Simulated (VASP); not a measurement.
The system is PmTe.

```xyz
2
Lattice="3.7629 0.0000 0.0000 0.0000 3.7629 0.0000 0.0000 0.0000 3.7629" Properties=species:S:1:pos:R:3 pbc="T T T"
Pm    0.0000    0.0000    0.0000
Te    1.8815    1.8815    1.8815
```

The cell comes from a database or a generator and needn't be the stable form of this composition.

Base run:

```yaml
Program: VASP 6.6.1
Functional: LDA
Potentials_or_basis: VASP PAW PBE potentials, release 64 (Pm, Te)
Cutoff: 520 eV
k_mesh: 5 × 5 × 5
Occupations: gaussian, width 0.05 eV
Spin: collinear spin, random start
Starting_moments: "[-2.09, 0.0] μB"
Hubbard_terms: Pm f U = 3 eV
```

Its results: pressure 3.9 GPa; net moment -4.87 μB per cell.

Task: After a change of settings the same cell gave: pressure -0.5 GPa; net moment 0.00 μB per cell. Which change was it?
A. hubbard terms from Pm f U = 3 eV to Pm f U = 2 eV
B. spin from collinear spin, random start to collinear spin, ferromagnetic start; fixed moment from none to 3 μB
C. spin from collinear spin, random start to collinear spin, zero start; further incar settings from ALGO = Normal; EDIFF = 1e-06 to ALGO = Normal; EDIFF = 1e-06; NBANDS = 22

Result: C.

Caveats: the magnetic or orbital state may not be the lowest; the PAW data sets were made with another functional, which shifts forces and pressure a little.

Cost: 4 timed runs behind this (LDA+U single point; inputs of 2 atoms) needed 38 to 46 s of wall time each, on one MPI rank of Intel Xeon Platinum 8375C (Ice Lake). Launch command: `mpirun -np 1 vasp_std > vasp.out`. The hosts were shared with other jobs, which can slow a run.

A closer look at the VASP input:

There is a warning in the output of one of the VASP runs behind these results (PmTe, LDA+U, 5×5×5 mesh):

```
Your highest band is occupied at some k-points! Unless you are
performing a calculation for an insulator or semiconductor, without
unoccupied bands, you have included TOO FEW BANDS!! Please increase
the parameter NBANDS in file INCAR to ensure that the highest band
is unoccupied at all k-points. It is always recommended to include
a few unoccupied bands to accelerate the convergence of
molecular-dynamics runs (even for insulators or semiconductors),
since the presence of unoccupied bands improves wavefunction
prediction and helps to suppress 'band-crossings'.
```

With 15 bands the highest one wasn't always empty. A run without an empty band can't tell whether further states should be occupied, and if they should, its results are off.

The run was repeated with this line in the INCAR, all else as before:

```
NBANDS = 21
```

The warning no longer appears.

|  | first run | second run |
| --- | --- | --- |
| pressure (GPa) | 3.94 | 3.78 |
| size of the cell's net moment (μB) | 4.87 | 4.87 |

Here the values hardly move, which could only be known by checking.

Both runs used VASP 6.6.1, the later one in a build with local bug fixes. The second took 32 s on one core of an Intel Xeon Platinum 8375C, on a shared host.
